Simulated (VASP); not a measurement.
The system is Te.

```
Te
1.0
     6.46694    0.00000    0.00000
     0.00000    6.46694    0.00000
     0.00000    0.00000    6.46694
Te
8
Direct
  0.50000 0.50000 0.50000
  0.00000 0.00000 0.00000
  0.25000 0.00000 0.50000
  0.50000 0.25000 0.00000
  0.50000 0.75000 0.00000
  0.75000 0.00000 0.50000
  0.00000 0.50000 0.75000
  0.00000 0.50000 0.25000
```

| Quantity | Value |
| --- | --- |
| Program | VASP 6.6.1 |
| Task | relaxation of cell and atoms |
| Functional | PBE |
| Potentials or basis | VASP PAW PBE potentials, release 64 (Te) |
| Cutoff | 600 eV |
| k mesh | 4 × 4 × 4 |
| Occupations | gaussian, width 0.1 eV |
| Spin | no spin polarisation |

At the start: pressure -5.2 GPa; volume 33.81 Å³/atom.

Question: Where does the relaxation end?

Answer: Over 3 steps the energy falls by 88.4 meV/atom and the volume is 29.13 Å³/atom (-13.8 %); space group Pm-3n (No. 223, to 0.05 Å).

Step by step:
```
step  energy change (eV)  largest force (eV/Å)  pressure (GPa)  volume (Å³)
   1              0.0000                0.0000           -5.23       270.46
   2             -0.6982                0.0000            0.84       229.50
   3             -0.7074                0.0000            0.01       233.08
```

Final structure:
```xyz
8
Lattice="6.1541 0.0000 0.0000 0.0000 6.1541 0.0000 0.0000 0.0000 6.1541" Properties=species:S:1:pos:R:3 pbc="T T T"
Te    3.0771    3.0771    3.0771
Te    0.0000    0.0000    0.0000
Te    1.5385    0.0000    3.0771
Te    3.0771    1.5385    0.0000
Te    3.0771    4.6156    0.0000
Te    4.6156    0.0000    3.0771
Te    0.0000    3.0771    4.6156
Te    0.0000    3.0771    1.5385
```

Time and hardware: the PBE cell relaxation behind this (8 atoms in its input) needed 4.4 min of wall time on one MPI rank of virtual AMD Turin. Launch command: `mpirun -np 1 vasp_std > vasp.out`. The host was shared with other jobs.

Refining the calculation:

There is a warning in the output of the VASP run above:

```
Your highest band is occupied at some k-points! Unless you are
performing a calculation for an insulator or semiconductor, without
unoccupied bands, you have included TOO FEW BANDS!! Please increase
the parameter NBANDS in file INCAR to ensure that the highest band
is unoccupied at all k-points. It is always recommended to include
a few unoccupied bands to accelerate the convergence of
molecular-dynamics runs (even for insulators or semiconductors),
since the presence of unoccupied bands improves wavefunction
prediction and helps to suppress 'band-crossings'.
```

With 29 bands the highest one wasn't always empty. A run without an empty band can't tell whether further states should be occupied, and if they should, its results are off.

So the calculation was run again with this line in the INCAR, and nothing else changed:

```
NBANDS = 41
```

The warning no longer appears.

|  | first run | second run |
| --- | --- | --- |
| energy per atom, σ → 0 (eV) | -2.6647 | -2.6687 |
| relaxed volume per atom (Å³) | 29.13 | 29.10 |
| relaxed length of the first cell vector (Å) | 6.154 | 6.152 |

With the change the energy per atom falls by 0.0040 eV. As far as this setting goes, the second run's values are the better ones. But the second run ends far from its input cell, whose plane waves it kept, so it should be relaxed again from there. The other settings and the input cell are as before, and weren't tested.

Both runs used VASP 6.6.1, the later one in a build with local bug fixes that don't change this comparison. The second took 5.4 min on one core of an Intel Xeon Platinum 8375C, on a shared host.
